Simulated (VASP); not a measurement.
BN:

```
CELL_PARAMETERS angstrom
2.49824 0.00000 0.00000
-1.24912 2.16354 0.00000
0.00000 0.00000 6.63570
ATOMIC_POSITIONS crystal
B 0.33333 0.66667 0.25000
B 0.66667 0.33333 0.75000
N 0.33333 0.66667 0.75000
N 0.66667 0.33333 0.25000
```

```yaml
Program: VASP 6.6.1
Task: relaxation of cell and atoms
Functional: LDA
Potentials_or_basis: VASP PAW LDA potentials, recommended
Cutoff: 350 eV
k_mesh: 9 × 9 × 4
Occupations: gaussian, width 0.02 eV
Spin: no spin polarisation
```

At the start: pressure -13.4 GPa; volume 8.97 Å³/atom.

Problem. Where does the relaxation end?

Solution. After 8 steps the energy has fallen by 45.0 meV/atom and the volume is 7.87 Å³/atom (-12.2 %); space group P6_3/mmc (No. 194).

The path:
```
step  energy change (eV)  largest force (eV/Å)  pressure (GPa)  volume (Å³)
   1              0.0000                0.0000          -13.38        35.87
   2              0.1012                0.0000           23.85        32.12
   3             -0.0648                0.0000           -0.59        34.39
   4             -0.1284                0.0000           -0.82        33.46
   5             -0.1740                0.0000           -1.20        32.20
   6             -0.1793                0.0000           -1.37        31.62
   7             -0.1754                0.0000            3.92        31.09
   8             -0.1798                0.0000            0.00        31.48
```

Final structure:
```
B N
1.0
     2.47535    0.00000    0.00000
    -1.23768    2.14372    0.00000
     0.00000    0.00000    5.93220
B N
2 2
Direct
  0.33333 0.66667 0.25000
  0.66667 0.33333 0.75000
  0.33333 0.66667 0.75000
  0.66667 0.33333 0.25000
```

Caveat: the volume moved by -12 % from the deposited cell, more than functionals usually miss.

Cost: the LDA cell relaxation behind this (4 atoms in its input) took 17 s (wall time) on one MPI rank of Intel Xeon 6975P-C (Granite Rapids). Command: `mpirun -np 1 vasp_std > vasp.out`. The host was shared with other jobs, which can slow a run.

A closer look at the VASP input:

There is a fault in the input of the VASP run above. ENCUT = 350 eV lies below the default cutoff (ENMAX) of the N potential. An incomplete basis shows most in the stress, where it acts as a false pressure (Pulay stress), and so also in a relaxed cell. The usual choice for stresses is about 1.3 times the largest ENMAX.

So the calculation was run again with this line in the INCAR, and nothing else changed:

```
ENCUT = 520
```

|  | first run | second run |
| --- | --- | --- |
| relaxed volume per atom (Å³) | 7.87 | 8.68 |
| relaxed length of the first cell vector (Å) | 2.475 | 2.491 |
| relaxed length of the third cell vector (Å) | 5.932 | 6.465 |
| gap on the k mesh (eV) | 4.12 | 4.20 |

With the change the relaxed volume per atom grows by 0.81 Å³ (10 %) and the gap rises by 0.08 eV. As far as this setting goes, the second run's values are the better ones. The other settings and the input cell are as before, and weren't tested.

Both runs used VASP 6.6.1, the later one in a build with local bug fixes that don't change this comparison. The second took 45 s on one core of an Intel Xeon 6975P-C, on a shared host.
